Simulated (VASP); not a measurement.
## GW on Bi2Te3 (Tellurobismuthite): a test of the settings

How far does the GW correction to the gap of Bi2Te3 (Tellurobismuthite) depend on the settings? The starting structure is a measured crystal structure from the Crystallography Open Database. The atoms were first relaxed with LDA in that cell, in a run that isn't shown, and the relaxed structure is the one below.

Calculated with VASP 6.6.1; GW on LDA orbitals, with plane waves and PAW data sets made for GW.

**1. The structure**

It takes space group R-3m (No. 166, trigonal). Conventional cell: a = 4.386 Å, b = 4.386 Å, c = 30.497 Å, α = 90.00°, β = 90.00°, γ = 120.00°. Bi has 6 Te at 3.06 to 3.24 Å nearest. Te has 3 Bi at 3.06 Å nearest. Nearest to Te lie 6 Bi at 3.24 Å. Farther neighbours and most contacts between anions are not listed.

As a file:

```xyz
5
Lattice="-4.3860 0.0000 0.0000 2.1930 -3.7984 0.0000 2.1930 1.2661 10.1657" Properties=species:S:1:pos:R:3 pbc="T T T"
Bi    2.1930   -1.2661    8.1511
Bi   -2.1930   -1.2661    2.0146
Te    0.0000   -2.5323    3.7328
Te    0.0000    0.0000    6.4329
Te    0.0000    0.0000    0.0000
```

**2. G0W0 (response cutoff 100 eV, 4×4×4 mesh)**

It reads the orbitals and their derivatives (WAVECAR and WAVEDER) of a run with the empty bands, which follows a ground-state run; neither is shown.

Input file INCAR:

```
SYSTEM = Bi2Te3
PREC = Accurate
ENCUT = 300
ISMEAR = 0
SIGMA = 0.01
LREAL = .FALSE.
GGA = CA
NBANDS = 400
ALGO = EVGW0
NELMGW = 1
ENCUTGW = 100
NOMEGA = 40
PRECFOCK = Fast
NBANDSGW = 48
LWAVE = .FALSE.
LCHARG = .FALSE.
```

Input file POSCAR:

```
Bi2Te3
1.0
   -4.3860000000      0.0000000000      0.0000000000
    2.1930000000     -3.7983874210      0.0000000000
    2.1930000000      1.2661291403     10.1656666667
Bi Te
2 3
Direct
    0.2012148130      0.6006074065      0.8018222196
    0.7987851870      0.3993925935      0.1981777804
    0.5781308415      0.7890654207      0.3671962622
    0.4218691585      0.2109345793      0.6328037378
    0.0000000000      0.0000000000      0.0000000000
```

Input file KPOINTS:

```
Automatic mesh
0
Gamma
4 4 4
0 0 0
```

Potentials, in the order of the species: Bi_d_GW and Te_GW (LDA family, release 64).

Command:

```console
$ mpirun -np 16 vasp_std
```

The program printed:

```text
[banner, memory and clock lines left out]
running   16 mpi-ranks, on    1 nodes
 distrk:  each k-point on   16 cores,    1 groups
 distr:  one band on    1 cores,   16 groups

 POSCAR found type information on POSCAR BiTe
 POSCAR found :  2 types and       5 ions
|                                                                             |
|           W    W    AA    RRRRR   N    N  II  N    N   GGGG   !!!           |
|           W    W   A  A   R    R  NN   N  II  NN   N  G    G  !!!           |
|           W    W  A    A  R    R  N N  N  II  N N  N  G       !!!           |
|           W WW W  AAAAAA  RRRRR   N  N N  II  N  N N  G  GGG   !            |
|           WW  WW  A    A  R   R   N   NN  II  N   NN  G    G                |
|           W    W  A    A  R    R  N    N  II  N    N   GGGG   !!!           |
|                                                                             |
|     For optimal performance we recommend to set                             |
|       NCORE = 2 up to number-of-cores-per-socket                            |
|     NCORE specifies how many cores store one orbital (NPAR=cpu/NCORE).      |
|     This setting can greatly improve the performance of VASP for DFT.       |
|     The default, NCORE=1 might be grossly inefficient on modern             |
|     multi-core architectures or massively parallel machines. Do your [...]  |
|     Unfortunately you need to use the default for GW and RPA                |
|     calculations (for HF NCORE is supported but not extensively tested      |
|     yet).                                                                   |
|                                                                             |

|                                                                             |
|           W    W    AA    RRRRR   N    N  II  N    N   GGGG   !!!           |
|           W    W   A  A   R    R  NN   N  II  NN   N  G    G  !!!           |
|           W    W  A    A  R    R  N N  N  II  N N  N  G       !!!           |
|           W WW W  AAAAAA  RRRRR   N  N N  II  N  N N  G  GGG   !            |
|           WW  WW  A    A  R   R   N   NN  II  N   NN  G    G                |
|           W    W  A    A  R    R  N    N  II  N    N   GGGG   !!!           |
|                                                                             |
|     The default for ENCUTGWSOFT is different in this version of VASP.       |
|     please manually set ENCUTGWSOFT =100 in the INCAR file.                 |
|                                                                             |

 LDA part: xc-table for (Slater(with rela. corr.)+CA(PZ))
 , standard interpolation
 found WAVECAR, reading the header
 POSCAR, INCAR and KPOINTS ok, starting setup
 FFT: planning ... GRIDC
 FFT: planning ... GRID_SOFT
 FFT: planning ... GRID
 reading WAVECAR
 the WAVECAR file was read successfully
 initial charge from wavefunction
 available memory per node:     16.98 GB, setting MAXMEM to     17385

 The Fermi energy was updated, please check that it is located mid-gap
 values below the HOMO (VB) or above the LUMO (CB) will cause erroneous energies
 E-fermi :   4.7023

 calculate exact exchange contribution
 the WAVEDER file was read successfully
|                                                                             |
|           W    W    AA    RRRRR   N    N  II  N    N   GGGG   !!!           |
|           W    W   A  A   R    R  NN   N  II  NN   N  G    G  !!!           |
|           W    W  A    A  R    R  N N  N  II  N N  N  G       !!!           |
|           W WW W  AAAAAA  RRRRR   N  N N  II  N  N N  G  GGG   !            |
|           WW  WW  A    A  R   R   N   NN  II  N   NN  G    G                |
|           W    W  A    A  R    R  N    N  II  N    N   GGGG   !!!           |
|                                                                             |
|     Automatic setting of frequency mesh for GW failed. Frequency mesh       |
|     properly not suitable for determining QP energies. Consider             |
|     increasing number of kpoints.                                           |
|                                                                             |

energies w=
    0.000    0.000    2.598    0.000    5.181    0.000    7.739    0.000
   10.259    0.000   12.734    0.000   15.160    0.000   17.535    0.000
   19.860    0.000   22.138    0.000   24.374    0.000   26.577    0.000
   28.754    0.000   30.914    0.000   33.069    0.000   35.228    0.000
   37.406    0.000   39.614    0.000   41.868    0.000   44.185    0.000
   46.582    0.000   49.083    0.000   51.710    0.000   54.495    0.000
   57.471    0.000   60.682    0.000   64.180    0.000   68.032    0.000
   72.321    0.000   77.158    0.000   82.685    0.000   89.097    0.000
   96.663    0.000  105.764    0.000  116.961    0.000  131.109    0.000
  149.582    0.000  174.738    0.000  210.970    0.000  267.536    0.000
 responsefunction array rank=     416
 LDA part: xc-table for (Slater(with rela. corr.)+CA(PZ))
 , standard interpolation

 min. memory requirement per mpi rank    352.1 MB, per node   5634.3 MB

 allocating   3 responsefunctions rank=   416
 shmem allocating  40 responsefunctions rank=   416
 response function shared by NCSHMEM nodes    1
 Doing            3  frequencies on each core in blocks of           40
NQ=   1    0.0000    0.0000    0.0000,
|.........|.........|.........|.........|.........|.........|.........|.........
 performed       1743000 updates of chi_q(r,r)
 total number of BLAS operations       2111.08 Gflops
NQ=   2    0.2500    0.0000    0.0000,
|.........|.........|.........|.........|.........|.........|.........|.........
 performed       4984000 updates of chi_q(r,r)
 total number of BLAS operations       6075.55 Gflops
NQ=   3    0.5000    0.0000    0.0000,
|.........|.........|.........|.........|.........|.........|.........|.........
 performed       7342000 updates of chi_q(r,r)
 total number of BLAS operations       8771.23 Gflops
NQ=   4    0.0000    0.2500    0.0000,
|.........|.........|.........|.........|.........|.........|.........|.........
 performed      10583000 updates of chi_q(r,r)
 total number of BLAS operations      12655.00 Gflops
NQ=   5    0.2500    0.2500    0.0000,
|.........|.........|.........|.........|.........|.........|.........|.........
 performed      14285000 updates of chi_q(r,r)
 total number of BLAS operations      16977.01 Gflops
NQ=   6    0.0000    0.5000    0.0000,
|.........|.........|.........|.........|.........|.........|.........|.........
 performed      16643000 updates of chi_q(r,r)
 total number of BLAS operations      19730.03 Gflops
NQ=   7    0.2500    0.5000    0.0000,
|.........|.........|.........|.........|.........|.........|.........|.........
 performed      19846000 updates of chi_q(r,r)
 total number of BLAS operations      23508.53 Gflops
NQ=   8    0.0000    0.0000    0.2500,
|.........|.........|.........|.........|.........|.........|.........|.........
 performed      21973000 updates of chi_q(r,r)
 total number of BLAS operations      26164.54 Gflops
NQ=   9    0.2500    0.0000    0.2500,
|.........|.........|.........|.........|.........|.........|.........|.........
 performed      25214000 updates of chi_q(r,r)
 total number of BLAS operations      30008.28 Gflops
NQ=  10    0.5000    0.0000    0.2500,
|.........|.........|.........|.........|.........|.........|.........|.........
 performed      28455000 updates of chi_q(r,r)
 total number of BLAS operations      33713.51 Gflops
NQ=  11    0.0000    0.2500    0.2500,
|.........|.........|.........|.........|.........|.........|.........|.........
 performed      31696000 updates of chi_q(r,r)
 total number of BLAS operations      37677.99 Gflops
NQ=  12    0.2500    0.2500    0.2500,
|.........|.........|.........|.........|.........|.........|.........|.........
 performed      35167000 updates of chi_q(r,r)
 total number of BLAS operations      41731.03 Gflops
NQ=  13    0.0000    0.0000    0.5000,
|.........|.........|.........|.........|.........|.........|.........|.........
 performed      36910000 updates of chi_q(r,r)
 total number of BLAS operations      44030.65 Gflops
 resolving degeneracies of screened two electron integrals

 calculate QP shifts <psi_nk| G(iteration)W_0 |psi_nk>: iteration 1
 entering main loop
```

It took 4.2 min on 16 MPI ranks of Intel Xeon 6975P-C (Granite Rapids), shared host; peak memory 6.6 GiB.

Lines that name or quote the potential files are left out of all logs, and their timing lines are given in words.

OUTCAR, selected parts (step 2):

```text
ion  position               nearest neighbor table
   1  0.201  0.601  0.802-   4 3.06   4 3.06   4 3.06   5 3.24   5 3.24   5 3.24
   2  0.799  0.399  0.198-   3 3.06   3 3.06   3 3.06   5 3.24   5 3.24   5 3.24
   3  0.578  0.789  0.367-   2 3.06   2 3.06   2 3.06
   4  0.422  0.211  0.633-   1 3.06   1 3.06   1 3.06
   5  0.000  0.000  0.000-   1 3.24   2 3.24   2 3.24   1 3.24   2 3.24   1 3.24

  LATTYP: Found a trigonal (rhomboedric) cell.
 ALAT       =    10.4763118882
 COS(alpha) =     0.9123624111

 Subroutine GETGRP returns: Found 12 space group operations
 (whereof 12 operations were pure point group operations)

The static configuration has the point symmetry D_3d.

 Found     13 irreducible k-points:

   k-points           NKPTS =     13   k-points in BZ     NKDIM =     64   number of bands    NBANDS=    400

   dimension x,y,z NGX =    28 NGY =   28 NGZ =   60
   dimension x,y,z NGXF=    56 NGYF=   56 NGZF=  120

   ENCUT  =  300.0 eV  22.05 Ry    4.70 a.u.   6.19  6.19 14.80*2*pi/ulx,y,z

   NELECT =      52.0000    total number of electrons

  energy-cutoff  :      300.00
  volume of cell :      169.36
      direct lattice vectors                 reciprocal lattice vectors
    -4.386000000  0.000000000  0.000000000    -0.227998176 -0.131634808  0.065580221
     2.193000000 -3.798387421  0.000000000     0.000000000 -0.263269617  0.032790111
     2.193000000  1.266129140 10.165666667     0.000000000  0.000000000  0.098370332

 k-points in reciprocal lattice and weights: Automatic mesh
   0.00000000  0.00000000  0.00000000       0.016
   0.25000000  0.00000000  0.00000000       0.094
   0.50000000  0.00000000  0.00000000       0.047
   0.00000000  0.25000000  0.00000000       0.094
   0.25000000  0.25000000  0.00000000       0.188
   0.00000000  0.50000000  0.00000000       0.047
   0.25000000  0.50000000  0.00000000       0.094
   0.00000000  0.00000000  0.25000000       0.031
   0.25000000  0.00000000  0.25000000       0.094
   0.50000000  0.00000000  0.25000000       0.094
   0.00000000  0.25000000  0.25000000       0.094
   0.25000000  0.25000000  0.25000000       0.094
   0.00000000  0.00000000  0.50000000       0.016

 E-fermi :   4.7023

 QP shifts <psi_nk| G(iteration)W_0 |psi_nk>: iteration 1
 for sc-GW calculations column KS-energies equals QP-energies in previous step
 and V_xc(KS)=  KS-energies - (<T + V_ion + V_H > + <T+V_H+V_ion>^1  + <V_x>^1)
 k-point   1 :       0.0000    0.0000    0.0000
  band No.  KS-energies  QP-energies   sigma(KS)   V_xc(KS)     V^pw_x(r,r')   Z            occupation Imag(sigma)
    ...
     23       2.9205       2.3048     -11.7582     -11.0258     -12.6342       0.8406       2.0000       0.5886
     24       3.7473       3.2423     -11.5035     -10.8999     -12.0798       0.8367       2.0000       0.4696
     25       3.7473       3.2423     -11.5035     -10.8999     -12.0798       0.8367       2.0000       0.4696
     26       4.5977       4.4316     -11.3475     -11.1496     -11.1345       0.8394       2.0000       0.2407
     27       4.8069       5.5458      -9.6345     -10.5054      -7.4773       0.8483       0.0000      -0.3959
     28       5.2645       5.9828      -9.9422     -10.7921      -7.6436       0.8453       0.0000      -0.4630
     29       5.2645       5.9828      -9.9422     -10.7921      -7.6436       0.8453       0.0000      -0.4630
     30       6.4841       7.4303      -9.4655     -10.5798      -6.5751       0.8491       0.0000      -0.6547
    ...

 k-point   2 :       0.2500    0.0000    0.0000
  band No.  KS-energies  QP-energies   sigma(KS)   V_xc(KS)     V^pw_x(r,r')   Z            occupation Imag(sigma)
    ...
     23       2.8038       2.3190     -11.2356     -10.6597     -11.8437       0.8419       2.0000       0.5166
     24       3.2395       2.8388     -11.3521     -10.8767     -11.8073       0.8429       2.0000       0.4581
     25       3.3902       2.8183     -11.4124     -10.7304     -12.1766       0.8386       2.0000       0.5430
     26       3.4130       2.9597     -11.1486     -10.6104     -11.5985       0.8422       2.0000       0.4710
     27       6.0857       6.9439      -9.8422     -10.8552      -7.2105       0.8472       0.0000      -0.5654
     28       6.3335       7.1964     -10.2027     -11.2216      -7.6520       0.8468       0.0000      -0.5659
     29       6.5847       7.5217     -10.2470     -11.3527      -7.5980       0.8475       0.0000      -0.5871
     30       7.0188       8.0312      -9.9228     -11.1160      -7.0561       0.8484       0.0000      -0.6675
    ...

 k-point   3 :       0.5000    0.0000    0.0000
  band No.  KS-energies  QP-energies   sigma(KS)   V_xc(KS)     V^pw_x(r,r')   Z            occupation Imag(sigma)
    ...
     23       2.6571       2.1164     -11.1803     -10.5388     -11.8512       0.8429       2.0000       0.5540
     24       2.7758       2.2900     -11.3620     -10.7861     -12.0002       0.8437       2.0000       0.5281
     25       3.1362       2.5173     -11.3165     -10.5793     -12.1533       0.8396       2.0000       0.5735
     26       3.6690       3.2265     -11.3710     -10.8442     -11.7499       0.8400       2.0000       0.4266
     27       5.5387       6.2699      -9.4246     -10.2873      -7.0796       0.8475       0.0000      -0.4757
     28       6.0436       6.8573      -9.2780     -10.2366      -6.5804       0.8489       0.0000      -0.5833
     29       6.6600       7.5752     -10.0791     -11.1588      -7.4136       0.8476       0.0000      -0.6112
     30       7.2616       8.3145      -9.7425     -10.9810      -6.7551       0.8502       0.0000      -0.7037
    ...

 k-point   4 :       0.0000    0.2500    0.0000
  band No.  KS-energies  QP-energies   sigma(KS)   V_xc(KS)     V^pw_x(r,r')   Z            occupation Imag(sigma)
    ...
     23       2.6129       2.1007     -11.2023     -10.5954     -11.8454       0.8440       2.0000       0.5419
     24       3.6563       3.1393     -11.5755     -10.9580     -12.2187       0.8372       2.0000       0.4952
     25       3.7344       3.3932     -11.3883     -10.9818     -11.6716       0.8392       2.0000       0.3851
     26       4.0173       3.6784     -11.4518     -11.0482     -11.6620       0.8399       2.0000       0.3812
     27       5.5894       6.3727      -9.7047     -10.6294      -7.3207       0.8470       0.0000      -0.4837
     28       6.0401       6.8862     -10.0329     -11.0318      -7.5318       0.8471       0.0000      -0.5263
     29       6.0907       6.9305      -9.9640     -10.9558      -7.4363       0.8468       0.0000      -0.5513
     30       7.0816       8.0994      -9.7864     -10.9848      -6.8561       0.8493       0.0000      -0.6829
    ...

[... 4 further parts left out ...]
```

G0W0 (response cutoff 100 eV, 4×4×4 mesh): the quasiparticle gap on this mesh is 1.114 eV, +0.905 eV from the LDA gap on the same points, with 400 bands.

**A fault in the set-up: too few frequencies**

Before these numbers are used, one warning in the log of the run of step 2 needs an answer:

```text
 -----------------------------------------------------------------------------
|                                                                             |
|           W    W    AA    RRRRR   N    N  II  N    N   GGGG   !!!           |
|           W    W   A  A   R    R  NN   N  II  NN   N  G    G  !!!           |
|           W    W  A    A  R    R  N N  N  II  N N  N  G       !!!           |
|           W WW W  AAAAAA  RRRRR   N  N N  II  N  N N  G  GGG   !            |
|           WW  WW  A    A  R   R   N   NN  II  N   NN  G    G                |
|           W    W  A    A  R    R  N    N  II  N    N   GGGG   !!!           |
|                                                                             |
|     Automatic setting of frequency mesh for GW failed. Frequency mesh       |
|     properly not suitable for determining QP energies. Consider             |
|     increasing number of kpoints.                                           |
|                                                                             |
 -----------------------------------------------------------------------------
```

NOMEGA = 40 has to cover frequencies up to 268 eV, and near 10 eV its points are 2.52 eV apart. Its first step, 2.60 eV, is too large beside a starting gap of 0.21 eV. The warning suggests more k points, but the grid itself can be refined on the same mesh. A coarse grid also brings a wide broadening, because the default CSHIFT goes as OMEGAMAX/NOMEGA, and that shifts the quasiparticle levels.

The cure is more frequencies, with the end of the grid's dense part (OMEGAMAX) set by hand. CSHIFT is fixed as well, or the broadening would change with every grid. After a fresh ground state and empty bands, the GW step runs with these changes:

```diff
-NOMEGA = 40
+NOMEGA = 384
+MAXMEM = 1400
+OMEGAMAX = 30
+CSHIFT = 0.2
```

MAXMEM only caps each rank's memory. Started by `mpirun -np 16 vasp_std`, it gives these band edges in OUTCAR:

```text
 k-point   1 :       0.0000    0.0000    0.0000
  band No.  KS-energies  QP-energies   sigma(KS)   V_xc(KS)     V^pw_x(r,r')   Z            occupation Imag(sigma)
    ...
     26       4.5977       4.6239     -11.1144     -11.1496     -11.1345       0.7444       2.0000       0.0177
     27       4.8069       5.1101     -10.1076     -10.5054      -7.4773       0.7620       0.0000      -0.0295
```

One finer run alone wouldn't show convergence, so it is part of a series:

| run | NOMEGA | OMEGAMAX (eV) | CSHIFT (eV) | spacing near 10 eV (eV) | grid warning | gap (eV) | wall time |
| --- | --- | --- | --- | --- | --- | --- | --- |
| first run | 40 | default | default | 2.52 | yes | 1.114 | 4.2 min |
| the same again | 40 | default | default | 2.52 | yes | 1.114 | 7.3 min |
| test | 192 | 30 | 0.4 | 0.12 | yes | 0.499 | 8 min |
| test | 192 | 30 | 0.2 | 0.12 | yes | 0.487 | 8.1 min |
| rerun | 384 | 30 | 0.2 | 0.07 | no | 0.486 | 9.4 min |

Doubling the grid from 192 to 384 points moves the gap by 1 meV, and the warning is gone. Halving the broadening from 0.4 to 0.2 eV moves it by 12 meV. That leaves about 0.02 eV of doubt from the frequency integration. The first run was on 16 MPI ranks of Intel Xeon 6975P-C (Granite Rapids), shared host. The new runs used another build of VASP 6.6.1, on 16 MPI ranks of AMD EPYC (Zen 5) in a virtual machine, shared host.

The quasiparticle gap on this mesh is 0.49 eV, not 1.11 eV: the first grid put it 0.63 eV (129 %) too high. Anything else that rests on VASP's first quasiparticle levels still carries the first grid's error. Convergence in the bands, the response cutoff and the k mesh is a separate matter, which this test doesn't settle.

(Part 1 of 2 ends here.)

[Lines on the potential files, build, host, timing and source positions are cut from VASP's logs without a mark.]

[Logs are printed without paths, hosts, clocks, repeated set-up lines and the standing remarks that a program may print on its own settings, such as how far it seeks lower states.]

[Hosts, paths, dates, database ids (printed as entryN), source tags and the programs' standing remarks are cut or masked in the printed files.]
